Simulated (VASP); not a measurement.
# PdAu in VASP: vibrations by perturbation theory with PBEsol

Aim: the vibrations by perturbation theory of PdAu with PBEsol.

All numbers are computed with VASP 6.6.1; they aren't measurements. Logs are shortened: lines on timing, memory, paths and dates and some standing lists are left out, and cuts for length are marked.

### 1 The cell of the first run

The cell holds a slab with vacuum, 4 atoms: a = 2.754 Å, b = 2.754 Å, c = 37.275 Å, α = 90.00°, β = 90.00°, γ = 120.00°.

### 2 Vibrations by perturbation theory, PBEsol

Contents of INCAR:

```
  ALGO = Normal
  DIPOL = 0.5 0.5 0.238
  EDIFF = 1E-8
  ENCUT = 520
  GGA = PS
  IBRION = 8
  IDIPOL = 3
  ISIF = 2
  ISMEAR = 1
  LASPH = T
  LCHARG = F
  LDIPOL = T
  LREAL = F
  LWAVE = F
  NBANDS = 29
  NELM = 80
  NSW = 1
  PREC = Accurate
  SIGMA = 0.2
```

Contents of KPOINTS:

```
k-points
0
Gamma
  6 6 1
```

Contents of POSCAR:

```
PdAu
1.0
    2.7542415738     -0.0000028905      0.0000000000
   -1.3771182836      2.3852446163      0.0000000000
    0.0000000000      0.0000000000     37.2753573569
Au Pd
2 2
Direct
    0.0000000000      0.0000000000      0.1446817048
    0.0000000000      0.0000000000      0.3311736929
    0.3333333333      0.6666666667      0.2076866832
    0.6666666667      0.3333333333      0.2681687145
```

Potentials or basis: VASP PAW PBE potentials, release 64 (Au, Pd).

Command:

```sh
$ cat potpaw_PBE.64/Au/POTCAR potpaw_PBE.64/Pd/POTCAR > POTCAR
$ mpirun -np 1 vasp_std > vasp.out
```

OUTCAR:

```text
EDIFF = 1E-8
   ENCUT = 520
   GGA = PS
   IBRION = 8
   ISIF = 2
   ISMEAR = 1
   LASPH = T
   LREAL = F
   NELM = 80
   NSW = 1
   PREC = Accurate

 ion  position               nearest neighbor table
   1  0.000  0.000  0.145-   3 2.84   3 2.84   3 2.84
   2  0.000  0.000  0.331-   4 2.84   4 2.84   4 2.84
   3  0.333  0.667  0.208-   4 2.76   4 2.76   4 2.76   1 2.84   1 2.84   1 2.84
   4  0.667  0.333  0.268-   3 2.76   3 2.76   3 2.76   2 2.84   2 2.84   2 2.84

  LATTYP: Found a hexagonal cell.
 ALAT       =     2.7542415738
 C/A-ratio  =    13.5338009968

  Lattice vectors:

 A1 = (   2.7542415738,  -0.0000028905,   0.0000000000)
 A2 = (  -1.3771182836,   2.3852446163,   0.0000000000)
 A3 = (   0.0000000000,   0.0000000000,  37.2753573569)

Analysis of symmetry for initial positions (statically):
=====================================================================
 Subroutine PRICEL returns:
 Original cell was already a primitive cell.

 Routine SETGRP: Setting up the symmetry group for a
 hexagonal supercell.

 Subroutine GETGRP returns: Found 12 space group operations
 (whereof  6 operations were pure point group operations)
 out of a pool of 24 trial point group operations.

The static configuration has the point symmetry C_3v.
 The point group associated with its full space group is D_3d.

Analysis of symmetry for dynamics (positions and initial velocities):
=====================================================================
 Subroutine PRICEL returns:
 Original cell was already a primitive cell.

 Routine SETGRP: Setting up the symmetry group for a
 hexagonal supercell.

 Subroutine GETGRP returns: Found 12 space group operations
 (whereof  6 operations were pure point group operations)
 out of a pool of 24 trial point group operations.

The dynamic configuration has the point symmetry C_3v.
 The point group associated with its full space group is D_3d.

 Subroutine INISYM returns: Found 12 space group operations
 (whereof  6 operations are pure point group operations),
 and found     1 'primitive' translations

----------------------------------------------------------------------------------------

                                     Primitive cell

  volume of cell :     244.8818

  direct lattice vectors                    reciprocal lattice vectors
     2.754241574 -0.000002891  0.000000000     0.363076578  0.209621852  0.000000000
    -1.377118284  2.385244616  0.000000000     0.000000440  0.419244466  0.000000000
     0.000000000  0.000000000 37.275357357     0.000000000  0.000000000  0.026827375

  length of vectors
     2.754241574  2.754241574 37.275357357     0.419244466  0.419244466  0.026827375

  position of ions in fractional coordinates (direct lattice)
     0.000000000  0.000000000  0.144681705
     0.000000000  0.000000000  0.331173693
     0.333333333  0.666666667  0.207686683
     0.666666667  0.333333333  0.268168714

  ion indices of the primitive-cell ions
   primitive index   ion index
                 1           1
                 2           2
                 3           3
                 4           4

----------------------------------------------------------------------------------------

 KPOINTS: k-points

Automatic generation of k-mesh.
 Grid dimensions read from file:
 generate k-points for:    6    6    1

 Generating k-lattice:

  Cartesian coordinates                     Fractional coordinates (reciprocal lattice)
     0.060512763  0.034936975  0.000000000     0.166666667  0.000000000  0.000000000
[... 59 lines left out ...]
   IMIX   =      4    mixing-type and parameters
     AMIX     =   0.40;   BMIX     =  1.00
     AMIX_MAG =   1.60;   BMIX_MAG =  1.00
  volume/ion in A,a.u.               =      61.22       413.14
  Fermi-wavevector in a.u.,A,eV,Ry     =   0.909576  1.718850 11.256493  0.827329
  Thomas-Fermi vector in A             =   2.033637
   LORBIT       =      0    0 simple, 1 ext, 2 COOP (PROOUT), +10 PAW based schemes
   GGA     = PS    functional components
   LHFCALC =     F    Hartree Fock is set to
   AEXX    =    0.0000 exact exchange contribution
   IVDW    =     0    specifies the selected vdW correction
   LEPSILON=     F    determine dielectric tensor
   LRPA    =     F    only Hartree local field effects (RPA)
 non-spin polarized calculation
 Methfessel and Paxton  Order N= 1 SIGMA  =   0.20
  energy-cutoff  :      520.00
  volume of cell :      244.88
 maximum number of plane-waves:      6615
   NGX = 11   NGY = 11   NGZ =139

 dipolmoment           0.000000      0.000000      0.000010 electrons x Angstroem

--------------------------------------- Ionic step        1  -------------------------------------------

 number of electron      42.0000010 magnetization

 dipolmoment           0.000000      0.000000     -0.000002 electrons x Angstroem

 Free energy of the ion-electron system (eV)
  ---------------------------------------------------
  ext. energy  EPLUGINS =         0.00000000
  ---------------------------------------------------
  free energy    TOTEN  =       -19.25627406 eV

  energy without entropy =      -19.26262680  energy(sigma->0) =      -19.25839164

 E-fermi :  -1.3604     XC(G=0):  -3.7929

 val. band max:       -1.3872610622   @ k =   0.3333   0.1667   0.0000
 cond. band min:      -1.1732129111   @ k =   0.5000   0.0000   0.0000
 fundamental gap:      0.2140481511
 Fermi energy:        -1.3604179190

 k-point     1 :       0.0000    0.0000    0.0000
  band No.  band energies     occupation
      1      -9.9327      2.00000
      2      -9.8052      2.00000
      3      -7.7585      2.00000
      4      -6.9756      2.00000
      5      -5.7813      2.00000
      6      -5.7813      2.00000
[... 213 lines left out ...]
     28       6.9368      0.00000
     29       6.9369      0.00000

------------------------ aborting loop because EDIFF is reached ----------------------------------------

 vacuum level on the upper side and lower side of the slab       (xc-potential included)        -0.042        -0.041

  FORCE on cell =-STRESS in cart. coord.  units (eV):
  Direction    XX          YY          ZZ          XY          YZ          ZX
  --------------------------------------------------------------------------------------
  -------------------------------------------------------------------------------------
  Total       -0.3705287     -0.3705287     -0.0456572     -0.0000000      0.0000000     -0.0000000
  in kB       -2.4242420     -2.4242420     -0.2987193     -0.0000000      0.0000000     -0.0000000
  external PRESSURE =      -1.7157344 kB  Pullay stress =       0.0000000 kB

 VOLUME and BASIS-vectors are now :
 -----------------------------------------------------------------------------
  energy-cutoff  :      520.00
  volume of cell :      244.88
      direct lattice vectors                 reciprocal lattice vectors
     2.754241574 -0.000002891  0.000000000     0.363076578  0.209621852  0.000000000
    -1.377118284  2.385244616  0.000000000     0.000000440  0.419244466  0.000000000
     0.000000000  0.000000000 37.275357357     0.000000000  0.000000000  0.026827375

 POSITION                                       TOTAL-FORCE (eV/Angst)
 -----------------------------------------------------------------------------------
      0.00000      0.00000      5.39306         0.000000      0.000000      0.044438
      0.00000      0.00000     12.34462         0.000000      0.000000     -0.044438
      0.00000      1.59016      7.74160         0.000000      0.000000     -0.137992
      1.37712      0.79508      9.99608        -0.000000     -0.000000      0.137992
 -----------------------------------------------------------------------------------
    total drift:                               -0.000000      0.000000     -0.000230

  FREE ENERGIE OF THE ION-ELECTRON SYSTEM (eV)
  ---------------------------------------------------
  free  energy   TOTEN  =       -19.2562740650 eV

  energy  without entropy=      -19.2626267952  energy(sigma->0) =      -19.25839164

[... ionic steps 2 to 9 ...]

--------------------------------------- Ionic step       10  -------------------------------------------

------------------------ aborting loop because EDIFF is reached ----------------------------------------

[... ionic steps 11 to 11 ...]

--------------------------------------- Ionic step       12  -------------------------------------------

 Free energy of the ion-electron system (eV)
  ---------------------------------------------------
  ---------------------------------------------------
  free energy    TOTEN  =        -0.29933001 eV

  energy without entropy =       -0.29933020

------------------------ aborting loop because EDIFF is reached ----------------------------------------

 INTERNAL STRAIN TENSOR  FOR ION    3  DIRECTION 3   (eV/Angst):
 -----------------------------------------------------------------------------
    -2.45318 -0.00000  0.00000
    -0.00000 -2.45318 -0.00000
     0.00000  0.00000 -0.89267

 INTERNAL STRAIN TENSOR FOR ION    4 for displacements in x,y,z  (eV/Angst):
          X           Y           Z          XY          YZ          ZX
  --------------------------------------------------------------------------------
  x     0.00000    -0.00000    -0.00000     0.57413    -0.00000    -0.29760
  y     0.57413    -0.57413     0.00000    -0.00000    -0.23478    -0.00000
  z     2.45318     2.45318     0.89267     0.00000    -0.00000    -0.00000

 SECOND DERIVATIVES (NOT SYMMETRIZED)
 ------------------------------------
               1X          1Y          1Z          2X          2Y          2Z          3X          3Y          3Z          4X          4Y          4Z
  1X    -0.668466   -0.000000   -0.000000    0.007288    0.000000   -0.000000    0.679323    0.000000    0.000000   -0.018144   -0.000000    0.000000
  1Y    -0.000000   -0.668466    0.000000    0.000000    0.007288    0.000000    0.000000    0.679323    0.000000   -0.000000   -0.018144   -0.000000
  1Z    -0.000000    0.000000  -10.234117   -0.000000    0.000000   -5.336860   -0.000000    0.000000   10.075080    0.000000    0.000000    5.495896
  2X     0.007288    0.000000   -0.000000   -0.668466   -0.000000   -0.000000   -0.018144   -0.000000    0.000000    0.679323    0.000000    0.000000
  2Y     0.000000    0.007288    0.000000   -0.000000   -0.668466    0.000000   -0.000000   -0.018144   -0.000000    0.000000    0.679323    0.000000
  2Z    -0.000000    0.000000   -5.336860   -0.000000    0.000000  -10.234117    0.000000    0.000000    5.495896   -0.000000    0.000000   10.075080
  3X     0.680896    0.000000   -0.000000   -0.016348   -0.000000   -0.000000   -1.457891   -0.000000    0.000000    0.793343    0.000000   -0.000000
  3Y     0.000000    0.680896    0.000000   -0.000000   -0.016348    0.000000   -0.000000   -1.457891    0.000000    0.000000    0.793343   -0.000000
  3Z    -0.000000    0.000000   -0.367930   -0.000000    0.000000   -4.960000    0.000000    0.000000   -5.304036    0.000000    0.000000   10.631967
  4X    -0.016348   -0.000000   -0.000000    0.680896    0.000000   -0.000000    0.793343    0.000000   -0.000000   -1.457891   -0.000000    0.000000
  4Y    -0.000000   -0.016348    0.000000    0.000000    0.680896    0.000000    0.000000    0.793343   -0.000000   -0.000000   -1.457891    0.000000
  4Z    -0.000000    0.000000   -4.960000   -0.000000    0.000000   -0.367930    0.000000    0.000000   10.631967    0.000000    0.000000   -5.304036

 Eigenvectors and eigenvalues of the dynamical matrix
 ----------------------------------------------------

   1 f  =    6.200729 THz    38.960330 2PiTHz  206.834058 cm-1    25.644143 meV
             X         Y         Z           dx          dy          dz
      0.000000  0.000000  5.393062     0.000000    0.000000   -0.164448
      0.000000  0.000000 12.344618    -0.000000   -0.000000    0.164448
      0.000002  1.590162  7.741595    -0.000000   -0.000000    0.687719
      1.377122  0.795080  9.996085     0.000000    0.000000   -0.687719
[... 71 lines left out ...]
  12 f/i=    3.801223 THz    23.883786 2PiTHz  126.795136 cm-1    15.720586 meV
             X         Y         Z           dx          dy          dz
      0.000000  0.000000  5.393062    -0.000000    0.000000   -0.175372
      0.000000  0.000000 12.344618    -0.000000    0.000000   -0.175372
      0.000002  1.590162  7.741595    -0.000000    0.000000   -0.685014
      1.377122  0.795080  9.996085    -0.000000    0.000000   -0.685014

--------------------------------------------------------------------------------------------------------

 ELASTIC MODULI CONTR FROM IONIC RELAXATION (kBar)
 Direction    XX          YY          ZZ          XY          YZ          ZX
 --------------------------------------------------------------------------------
 XX         -47.3629     26.2869    -40.7638     -0.0000     28.6701      0.0001
 YY          26.2869    -47.3629    -40.7638     -0.0000    -28.6701     -0.0001
 ZZ         -40.7638    -40.7638   -271.9545     -0.0000      0.0000      0.0000
 XY          -0.0000     -0.0000     -0.0000    -36.8249     -0.0001     22.1614
 YZ          28.6701    -28.6701      0.0000     -0.0001    -22.5972     -0.0000
 ZX           0.0001     -0.0001      0.0000     22.1614     -0.0000    -13.3509
 --------------------------------------------------------------------------------

 vacuum level on the upper side and lower side of the slab         3.716         3.716
```

It took 31 min on 1 thread of Intel Xeon Platinum 8375C at 2.90GHz (Ice Lake), shared host; peak memory 0.68 GiB.

What came out:

| Property | Result |
| --- | --- |
| Highest phonon frequency at Γ | 207 cm⁻¹ |
| Most unstable mode | 127i cm⁻¹ |

Phonon frequencies in cm⁻¹ (negative: imaginary):
```csv
q point,frequencies
"(0.000, 0.000, 0.000)",-127 0 0 24 24 51 51 69 78 78 155 207
```

Caveat: the k points lie up to 0.44 Å⁻¹ apart; some modes are imaginary; the PAW data sets were made with another functional, which shifts forces and pressure a little; spin-orbit coupling is left out, which moves the levels of the heavy elements.

A closer look at the VASP input:

A setting needs another look in the VASP run above. The input combines linear response with the dipole correction (LDIPOL). VASP 6.6.1 accepts that, but its response along the slab's normal is then wrong, which can show as a false mode. The response step should run without the correction, or use finite differences.

The run was repeated with DIPOL, IDIPOL and LDIPOL removed from the response step, and nothing else changed.

|  | first run | second run |
| --- | --- | --- |
| lowest mode of the calculated cell (cm⁻¹) | -127 | 0 |
| highest mode of the calculated cell (cm⁻¹) | 207 | 207 |

A negative frequency stands for an imaginary one. With the change the lowest mode rises by 127 cm⁻¹. As far as this setting goes, the second run's values are the better ones. The other settings and the input cell are as before, and weren't tested.

Both runs used VASP 6.6.1, the later one in a build with local bug fixes that don't change this comparison. The second took 15 min on one core of an Intel Xeon Platinum 8375C, on a shared host.
